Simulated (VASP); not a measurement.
# Quasiparticle energies of Selenium in VASP, part 2 of 4

Wanted: how far GW moves the Kohn-Sham levels of Selenium. The cell has space group P3_121. The start is a cell from a database of measured crystal structures.

VASP 6.6.1, plane waves and PAW; the level of theory is named at each step.

So far. Step 2 (Ground state): The cell has a gap of 0.986 eV on mesh and path and a pressure of +2.9 GPa, which holds the misfit of the given cell and coordinates with this functional, and any error of cutoff, mesh and data sets. Spin-orbit coupling is left out, which can shift or reorder these edges. Forces of up to 0.43 eV/Å remain in these settings. Step 3 (Empty bands, functional PBE): WAVECAR now holds 528 bands for 18 electrons.

## (4) evGW0

This step: evGW0 on PBE; plane waves and PAW (Se_GW) (VASP 6.6.1).

The lowest NBANDSGW levels in G are updated for four passes while W stays fixed, so the result depends less on the starting levels.

File INCAR:

```
SYSTEM = Se
PREC = Accurate
ENCUT = 300
ISMEAR = 0
SIGMA = 0.01
LREAL = .FALSE.
GGA = PE
NBANDS = 528
ALGO = EVGW0
NELMGW = 4
ENCUTGW = 200
NOMEGA = 48
PRECFOCK = Fast
NBANDSGW = 24
LWAVE = .FALSE.
LCHARG = .FALSE.
```

File POSCAR:

```
Se
1.0
    4.3662000000      0.0000000000      0.0000000000
   -2.1831000000      3.7812401180      0.0000000000
    0.0000000000      0.0000000000      4.9536000000
Se
3
Direct
    0.2254000000      0.0000000000      0.3333333333
    0.0000000000      0.2254000000      0.6666666667
    0.7746000000      0.7746000000      0.0000000000
```

File KPOINTS:

```
Automatic mesh
0
Gamma
3 3 4
0 0 0
```

Potentials, in the order of the species: Se_GW (PBE family, release 64).

Run with:

```bash
> mpirun -np 8 vasp_std
```

What it wrote:

```text
[banner, memory and clock lines left out]
running    8 mpi-ranks, on    1 nodes
 distrk:  each k-point on    8 cores,    1 groups
 distr:  one band on    1 cores,    8 groups

 POSCAR found type information on POSCAR Se
 POSCAR found :  1 types and       3 ions
 [... a notice as in an earlier step ...]

|                                                                             |
|           W    W    AA    RRRRR   N    N  II  N    N   GGGG   !!!           |
|           W    W   A  A   R    R  NN   N  II  NN   N  G    G  !!!           |
|           W    W  A    A  R    R  N N  N  II  N N  N  G       !!!           |
|           W WW W  AAAAAA  RRRRR   N  N N  II  N  N N  G  GGG   !            |
|           WW  WW  A    A  R   R   N   NN  II  N   NN  G    G                |
|           W    W  A    A  R    R  N    N  II  N    N   GGGG   !!!           |
|                                                                             |
|     The default for ENCUTGWSOFT is different in this version of VASP.       |
|     please manually set ENCUTGWSOFT =200 in the INCAR file.                 |
|                                                                             |

 LDA part: xc-table for (Slater+PW92), standard interpolation
 found WAVECAR, reading the header
 POSCAR, INCAR and KPOINTS ok, starting setup
 FFT: planning ... GRIDC
 FFT: planning ... GRID_SOFT
 FFT: planning ... GRID
 reading WAVECAR
 the WAVECAR file was read successfully
 initial charge from wavefunction
 available memory per node:    121.14 GB, setting MAXMEM to    124051

 The Fermi energy was updated, please check that it is located mid-gap
 values below the HOMO (VB) or above the LUMO (CB) will cause erroneous energies
 E-fermi :   3.0744

 calculate exact exchange contribution
 the WAVEDER file was read successfully
energies w=
    0.000    0.000    0.540    0.000    1.077    0.000    1.611    0.000
    2.138    0.000    2.657    0.000    3.168    0.000    3.669    0.000
    4.161    0.000    4.644    0.000    5.118    0.000    5.585    0.000
    6.045    0.000    6.499    0.000    6.950    0.000    7.398    0.000
    7.846    0.000    8.295    0.000    8.748    0.000    9.206    0.000
    9.672    0.000   10.149    0.000   10.639    0.000   11.146    0.000
   11.673    0.000   12.226    0.000   12.807    0.000   13.425    0.000
   14.085    0.000   14.796    0.000   15.567    0.000   16.412    0.000
   17.346    0.000   18.389    0.000   19.567    0.000   20.912    0.000
   22.469    0.000   24.300    0.000   26.489    0.000   29.159    0.000
   32.492    0.000   36.777    0.000   42.488    0.000   50.470    0.000
   62.395    0.000   82.081    0.000  120.589    0.000  228.906    0.000
 responsefunction array rank=     544
 LDA part: xc-table for (Slater+PW92), standard interpolation

 min. memory requirement per mpi rank    361.6 MB, per node   2892.5 MB

 allocating   6 responsefunctions rank=   544
 shmem allocating  48 responsefunctions rank=   544
 response function shared by NCSHMEM nodes    1
 Doing            6  frequencies on each core in blocks of           48
NQ=   1    0.0000    0.0000    0.0000,
|.........|.........|.........|.........|.........|.........|.........|.........
 performed        589000 updates of chi_q(r,r)
[... 29 lines left out ...]
NQ=   9    0.3333    0.0000    0.5000,
|.........|.........|.........|.........|.........|.........|.........|.........
 performed       8470000 updates of chi_q(r,r)
 total number of BLAS operations      18450.96 Gflops
NQ=  10    0.3333    0.3333    0.5000,
|.........|.........|.........|.........|.........|.........|.........|.........
 performed       9135000 updates of chi_q(r,r)
 total number of BLAS operations      19969.78 Gflops
 resolving degeneracies of screened two electron integrals

 calculate QP shifts <psi_nk| G(iteration)W_0 |psi_nk>: iteration 1
 allocating   6 responsefunctions rank=   544
 shmem allocating  48 responsefunctions rank=   544
 response function shared by NCSHMEM nodes    1
 Doing            6  frequencies on each core in blocks of           48
NQ=   1    0.0000    0.0000    0.0000,
|.........|.........|.........|.........|.........|.........|.........|.........
 performed        589000 updates of chi_q(r,r)
 total number of BLAS operations       1370.68 Gflops
NQ=   2    0.3333    0.0000    0.0000,
|.........|.........|.........|.........|.........|.........|.........|.........
 performed       1837000 updates of chi_q(r,r)
 total number of BLAS operations       4040.78 Gflops
NQ=   3    0.3333    0.3333    0.0000,
|.........|.........|.........|.........|.........|.........|.........|.........
 performed       2502000 updates of chi_q(r,r)
 total number of BLAS operations       5576.72 Gflops
NQ=   4    0.0000    0.0000    0.2500,
|.........|.........|.........|.........|.........|.........|.........|.........
 performed       3294000 updates of chi_q(r,r)
 total number of BLAS operations       7142.76 Gflops
NQ=   5    0.3333    0.0000    0.2500,
|.........|.........|.........|.........|.........|.........|.........|.........
 performed       4542000 updates of chi_q(r,r)
 total number of BLAS operations       9875.20 Gflops
NQ=   6    0.0000    0.3333    0.2500,
|.........|.........|.........|.........|.........|.........|.........|.........
 performed       5790000 updates of chi_q(r,r)
 total number of BLAS operations      12607.63 Gflops
NQ=   7    0.3333    0.3333    0.2500,
|.........|.........|.........|.........|.........|.........|.........|.........
 performed       6633000 updates of chi_q(r,r)
 total number of BLAS operations      14509.61 Gflops
NQ=   8    0.0000    0.0000    0.5000,
|.........|.........|.........|.........|.........|.........|.........|.........
 performed       7222000 updates of chi_q(r,r)
 total number of BLAS operations      15708.06 Gflops
NQ=   9    0.3333    0.0000    0.5000,
|.........|.........|.........|.........|.........|.........|.........|.........
 performed       8470000 updates of chi_q(r,r)
 total number of BLAS operations      18450.96 Gflops
NQ=  10    0.3333    0.3333    0.5000,
|.........|.........|.........|.........|.........|.........|.........|.........
 performed       9135000 updates of chi_q(r,r)
 total number of BLAS operations      19969.78 Gflops
 resolving degeneracies of screened two electron integrals

 calculate QP shifts <psi_nk| G(iteration)W_0 |psi_nk>: iteration 2
 allocating   6 responsefunctions rank=   544
 shmem allocating  48 responsefunctions rank=   544
 response function shared by NCSHMEM nodes    1
 Doing            6  frequencies on each core in blocks of           48
NQ=   1    0.0000    0.0000    0.0000,
|.........|.........|.........|.........|.........|.........|.........|.........
 performed        589000 updates of chi_q(r,r)
 total number of BLAS operations       1370.68 Gflops
NQ=   2    0.3333    0.0000    0.0000,
|.........|.........|.........|.........|.........|.........|.........|.........
 performed       1837000 updates of chi_q(r,r)
 total number of BLAS operations       4040.78 Gflops
NQ=   3    0.3333    0.3333    0.0000,
|.........|.........|.........|.........|.........|.........|.........|.........
 performed       2502000 updates of chi_q(r,r)
 total number of BLAS operations       5576.72 Gflops
NQ=   4    0.0000    0.0000    0.2500,
|.........|.........|.........|.........|.........|.........|.........|.........
 performed       3294000 updates of chi_q(r,r)
 total number of BLAS operations       7142.76 Gflops
NQ=   5    0.3333    0.0000    0.2500,
|.........|.........|.........|.........|.........|.........|.........|.........
 performed       4542000 updates of chi_q(r,r)
 total number of BLAS operations       9875.20 Gflops
NQ=   6    0.0000    0.3333    0.2500,
|.........|.........|.........|.........|.........|.........|.........|.........
 performed       5790000 updates of chi_q(r,r)
 total number of BLAS operations      12607.63 Gflops
NQ=   7    0.3333    0.3333    0.2500,
|.........|.........|.........|.........|.........|.........|.........|.........
 performed       6633000 updates of chi_q(r,r)
 total number of BLAS operations      14509.61 Gflops
NQ=   8    0.0000    0.0000    0.5000,
|.........|.........|.........|.........|.........|.........|.........|.........
 performed       7222000 updates of chi_q(r,r)
 total number of BLAS operations      15708.06 Gflops
NQ=   9    0.3333    0.0000    0.5000,
|.........|.........|.........|.........|.........|.........|.........|.........
 performed       8470000 updates of chi_q(r,r)
 total number of BLAS operations      18450.96 Gflops
NQ=  10    0.3333    0.3333    0.5000,
|.........|.........|.........|.........|.........|.........|.........|.........
 performed       9135000 updates of chi_q(r,r)
 total number of BLAS operations      19969.78 Gflops
 resolving degeneracies of screened two electron integrals

 calculate QP shifts <psi_nk| G(iteration)W_0 |psi_nk>: iteration 3
 allocating   6 responsefunctions rank=   544
 shmem allocating  48 responsefunctions rank=   544
 response function shared by NCSHMEM nodes    1
 Doing            6  frequencies on each core in blocks of           48
NQ=   1    0.0000    0.0000    0.0000,
|.........|.........|.........|.........|.........|.........|.........|.........
 performed        589000 updates of chi_q(r,r)
 total number of BLAS operations       1370.68 Gflops
NQ=   2    0.3333    0.0000    0.0000,
|.........|.........|.........|.........|.........|.........|.........|.........
 performed       1837000 updates of chi_q(r,r)
 total number of BLAS operations       4040.78 Gflops
NQ=   3    0.3333    0.3333    0.0000,
|.........|.........|.........|.........|.........|.........|.........|.........
 performed       2502000 updates of chi_q(r,r)
 total number of BLAS operations       5576.72 Gflops
NQ=   4    0.0000    0.0000    0.2500,
|.........|.........|.........|.........|.........|.........|.........|.........
 performed       3294000 updates of chi_q(r,r)
 total number of BLAS operations       7142.76 Gflops
NQ=   5    0.3333    0.0000    0.2500,
|.........|.........|.........|.........|.........|.........|.........|.........
 performed       4542000 updates of chi_q(r,r)
 total number of BLAS operations       9875.20 Gflops
NQ=   6    0.0000    0.3333    0.2500,
|.........|.........|.........|.........|.........|.........|.........|.........
 performed       5790000 updates of chi_q(r,r)
 total number of BLAS operations      12607.63 Gflops
NQ=   7    0.3333    0.3333    0.2500,
|.........|.........|.........|.........|.........|.........|.........|.........
 performed       6633000 updates of chi_q(r,r)
 total number of BLAS operations      14509.61 Gflops
NQ=   8    0.0000    0.0000    0.5000,
|.........|.........|.........|.........|.........|.........|.........|.........
 performed       7222000 updates of chi_q(r,r)
 total number of BLAS operations      15708.06 Gflops
NQ=   9    0.3333    0.0000    0.5000,
|.........|.........|.........|.........|.........|.........|.........|.........
 performed       8470000 updates of chi_q(r,r)
 total number of BLAS operations      18450.96 Gflops
NQ=  10    0.3333    0.3333    0.5000,
|.........|.........|.........|.........|.........|.........|.........|.........
 performed       9135000 updates of chi_q(r,r)
 total number of BLAS operations      19969.78 Gflops
 resolving degeneracies of screened two electron integrals

 calculate QP shifts <psi_nk| G(iteration)W_0 |psi_nk>: iteration 4
 entering main loop
```

It took 5.9 min on 8 MPI ranks of Intel Xeon 6975P-C (Granite Rapids), shared host; peak memory 3.5 GiB.

OUTCAR, selected parts (step 4):

```text
 Found     10 irreducible k-points:

   k-points           NKPTS =     10   k-points in BZ     NKDIM =     36   number of bands    NBANDS=    528

   NELECT =      18.0000    total number of electrons

 E-fermi :   3.0744

 QP shifts <psi_nk| G(iteration)W_0 |psi_nk>: iteration 1
 for sc-GW calculations column KS-energies equals QP-energies in previous step
 and V_xc(KS)=  KS-energies - (<T + V_ion + V_H > + <T+V_H+V_ion>^1  + <V_x>^1)
 k-point   1 :       0.0000    0.0000    0.0000
  band No.  KS-energies  QP-energies   sigma(KS)   V_xc(KS)     V^pw_x(r,r')   Z            occupation Imag(sigma)
    ...
      6      -1.0862      -1.7647     -12.3110     -11.3403     -14.5339       0.6990       2.0000       0.1842
      7       0.6331      -0.0677     -12.3750     -11.3610     -14.6648       0.6911       2.0000       0.1230
      8       0.6331      -0.0677     -12.3750     -11.3610     -14.6648       0.6911       2.0000       0.1230
      9       2.2725       1.5586     -12.9689     -11.9645     -14.7017       0.7107       2.0000       0.0654
     10       4.5459       4.6498     -11.4959     -11.6409      -7.3242       0.7161       0.0000      -0.1706
     11       4.5459       4.6498     -11.4959     -11.6409      -7.3242       0.7161       0.0000      -0.1706
     12       4.8364       4.9215     -11.1207     -11.2393      -6.8577       0.7178       0.0000      -0.1711
     13       8.8296       8.7519      -8.3848      -8.2840      -3.8540       0.7708       0.0000      -0.2120
    ...

 k-point   2 :       0.3333    0.0000    0.0000
  band No.  KS-energies  QP-energies   sigma(KS)   V_xc(KS)     V^pw_x(r,r')   Z            occupation Imag(sigma)
    ...
      6      -0.9226      -1.5793     -12.2615     -11.3159     -14.7341       0.6946       2.0000       0.2236
      7       0.3667      -0.2816     -12.3939     -11.4650     -14.4223       0.6979       2.0000       0.1219
      8       0.9413       0.2739     -12.6876     -11.7453     -14.4058       0.7081       2.0000       0.0802
      9       1.7662       1.0762     -12.7944     -11.8205     -14.4804       0.7086       2.0000       0.0706
     10       4.5899       4.6344     -11.1620     -11.2235      -7.1846       0.7231       0.0000      -0.1635
     11       4.8415       4.8956     -11.1932     -11.2684      -7.1003       0.7187       0.0000      -0.1712
     12       6.0159       6.0734     -11.9338     -12.0160      -7.5011       0.7009       0.0000      -0.2278
     13       8.2788       8.0857      -8.3100      -8.0571      -3.8440       0.7636       0.0000      -0.2041
    ...

 k-point   3 :       0.3333    0.3333    0.0000
  band No.  KS-energies  QP-energies   sigma(KS)   V_xc(KS)     V^pw_x(r,r')   Z            occupation Imag(sigma)
    ...
      6      -0.1477      -0.7822     -12.1048     -11.1900     -14.3917       0.6935       2.0000       0.1683
      7      -0.1477      -0.7822     -12.1048     -11.1900     -14.3917       0.6935       2.0000       0.1683
      8      -0.0184      -0.6662     -12.7189     -11.8026     -14.5200       0.7071       2.0000       0.1051
      9       1.0461       0.3721     -12.1940     -11.2278     -14.1945       0.6976       2.0000       0.1073
     10       5.7284       5.7550     -11.8087     -11.8463      -7.4525       0.7066       0.0000      -0.2146
     11       5.7284       5.7550     -11.8087     -11.8463      -7.4525       0.7066       0.0000      -0.2146
     12       6.4006       6.4718     -12.1902     -12.2927      -7.6045       0.6953       0.0000      -0.2541
     13       8.5552       8.3668      -8.2210      -7.9743      -3.7218       0.7635       0.0000      -0.1899
    ...

 QP shifts <psi_nk| G(iteration)W_0 |psi_nk>: iteration 2
 k-point   1 :       0.0000    0.0000    0.0000
  band No. old QP-enery  QP-energies   sigma(KS)   T+V_ion+V_H  V^pw_x(r,r')   Z            occupation Imag(sigma)
    ...
      6      -1.7647      -1.9300     -12.2557      10.2542     -14.5339       0.6979       2.0000       0.1874
      7      -0.0677      -0.2467     -12.3208      11.9940     -14.6648       0.6909       2.0000       0.1263
      8      -0.0677      -0.2467     -12.3208      11.9940     -14.6648       0.6909       2.0000       0.1263
      9       1.5586       1.3983     -12.9040      14.2370     -14.7017       0.7106       2.0000       0.0681
     10       4.6498       4.6356     -11.5568      16.1868      -7.3242       0.7164       0.0000      -0.1752
     11       4.6498       4.6356     -11.5568      16.1868      -7.3242       0.7164       0.0000      -0.1752
     12       4.9215       4.9091     -11.1715      16.0757      -6.8577       0.7179       0.0000      -0.1746
     13       8.7519       8.7278      -8.3930      17.1136      -3.8540       0.7696       0.0000      -0.2099
    ...

 QP shifts <psi_nk| G(iteration)W_0 |psi_nk>: iteration 3
 k-point   1 :       0.0000    0.0000    0.0000
  band No. old QP-enery  QP-energies   sigma(KS)   T+V_ion+V_H  V^pw_x(r,r')   Z            occupation Imag(sigma)
    ...
      6      -1.9300      -1.9723     -12.2447      10.2542     -14.5339       0.6981       2.0000       0.1886
      7      -0.2467      -0.2916     -12.3058      11.9940     -14.6648       0.6908       2.0000       0.1283
      8      -0.2467      -0.2916     -12.3058      11.9940     -14.6648       0.6908       2.0000       0.1283
      9       1.3983       1.3600     -12.8926      14.2370     -14.7017       0.7109       2.0000       0.0685
     10       4.6356       4.6250     -11.5659      16.1868      -7.3242       0.7170       0.0000      -0.1758
     11       4.6356       4.6250     -11.5659      16.1868      -7.3242       0.7170       0.0000      -0.1758
     12       4.9091       4.8996     -11.1798      16.0757      -6.8577       0.7181       0.0000      -0.1752
     13       8.7278       8.7207      -8.3950      17.1136      -3.8540       0.7697       0.0000      -0.2099
    ...

 QP shifts <psi_nk| G(iteration)W_0 |psi_nk>: iteration 4
 k-point   1 :       0.0000    0.0000    0.0000
  band No. old QP-enery  QP-energies   sigma(KS)   T+V_ion+V_H  V^pw_x(r,r')   Z            occupation Imag(sigma)
    ...
      6      -1.9723      -1.9834     -12.2423      10.2542     -14.5339       0.6982       2.0000       0.1891
      7      -0.2916      -0.3030     -12.3022      11.9940     -14.6648       0.6910       2.0000       0.1289
      8      -0.2916      -0.3030     -12.3022      11.9940     -14.6648       0.6910       2.0000       0.1289
      9       1.3600       1.3505     -12.8904      14.2370     -14.7017       0.7110       2.0000       0.0686
     10       4.6250       4.6210     -11.5674      16.1868      -7.3242       0.7171       0.0000      -0.1759
     11       4.6250       4.6210     -11.5674      16.1868      -7.3242       0.7171       0.0000      -0.1759
     12       4.8996       4.8958     -11.1813      16.0757      -6.8577       0.7183       0.0000      -0.1754
     13       8.7207       8.7187      -8.3955      17.1136      -3.8540       0.7697       0.0000      -0.2099
    ...

[... 8 parts as in an earlier step ...]

[... 26 further parts left out ...]
```

This step gave:

```yaml
quasiparticle_gap_on_the_mesh: 2.095 eV
smallest_direct_quasiparticle_gap_on_the_mesh: 2.095 eV
gap_of_the_starting_orbitals_on_the_mesh: 1.215 eV
```

QP gap by iteration, by row:

```csv
iteration,gap (eV),direct gap (eV)
1,1.958,1.958
2,2.072,2.072
3,2.091,2.091
4,2.095,2.095
```

GW takes the gap from 1.215 to 2.095 eV. The last pass still moved it by +4 meV. The mesh misses a band edge: at the starting level the path gave a gap 0.23 eV smaller. Spin-orbit coupling is left out. The value holds for 528 bands, ENCUTGW = 200 eV and this mesh, and isn't shown to be converged in them.

## Going back to the frequency grid

One setting of the run of step 4 needs a second look, although the log doesn't warn of it: the frequency grid. The input set NOMEGA = 48 and nothing else about the grid, which reaches 229 eV with a spacing of 0.48 eV near 10 eV. A coarse grid also brings a wide broadening, because the default CSHIFT goes as OMEGAMAX/NOMEGA, and that shifts the quasiparticle levels.

The rerun takes more frequencies, sets the end of the grid's dense part (OMEGAMAX), and fixes CSHIFT so that grid and broadening can be tested one at a time. After a fresh ground state and empty bands, the GW step runs with these changes:

```diff
-NOMEGA = 48
+NOMEGA = 384
+MAXMEM = 1400
+OMEGAMAX = 30
+CSHIFT = 0.2
```

MAXMEM only caps each rank's memory. One finer run alone wouldn't show convergence, so it is part of a series:

| run | NOMEGA | OMEGAMAX (eV) | CSHIFT (eV) | spacing near 10 eV (eV) | gap (eV) | wall time |
| --- | --- | --- | --- | --- | --- | --- |
| first run | 48 | default | default | 0.48 | 2.095 | 5.9 min |
| the same again | 48 | default | default | 0.48 | 2.095 | 11 min |
| test | 192 | 30 | 0.4 | 0.30 | 2.091 | 15 min |
| test | 192 | 30 | 0.2 | 0.30 | 2.056 | 16 min |
| rerun | 384 | 30 | 0.2 | 0.15 | 2.059 | 25 min |
| test | 384 | 30 | 0.1 | 0.15 | 2.048 | 23 min |

Doubling the grid from 192 to 384 points moves the gap by 3 meV. Halving the broadening from 0.4 to 0.2 eV moves it by 34 meV, and halving it again by 11 meV. That leaves about 0.03 eV of doubt from the frequency integration. Differences are taken before rounding. The first run was on 8 MPI ranks of Intel Xeon 6975P-C (Granite Rapids), shared host. The new runs used another build of VASP 6.6.1, on 16 MPI ranks of AMD EPYC (Zen 3) in a virtual machine, shared host.

The quasiparticle gap on this mesh is 2.06 eV, not 2.09 eV: the first grid put it 0.04 eV (2 %) too high. The GW correction to the starting gap is +0.84 eV in place of +0.88 eV. Any other number above that rests on the quasiparticle levels is still that of the coarse grid. The reruns keep the bands, response cutoff and k mesh of the first, so they say nothing about convergence in those.

(Continued in part 3 of 4.)

[Lines on the potential files, build, host, timing and source positions are cut from VASP's logs without a mark.]

[Logs are printed without paths, hosts, clocks, repeated set-up lines and the standing remarks that a program may print on its own settings, such as how far it seeks lower states.]

[Hosts, paths, dates, database ids (printed as entryN), source tags and the programs' standing remarks are cut or masked in the printed files.]

[Pressures printed for these runs are not shown converged in the cutoff: they can be off by several GPa and have the wrong sign.]
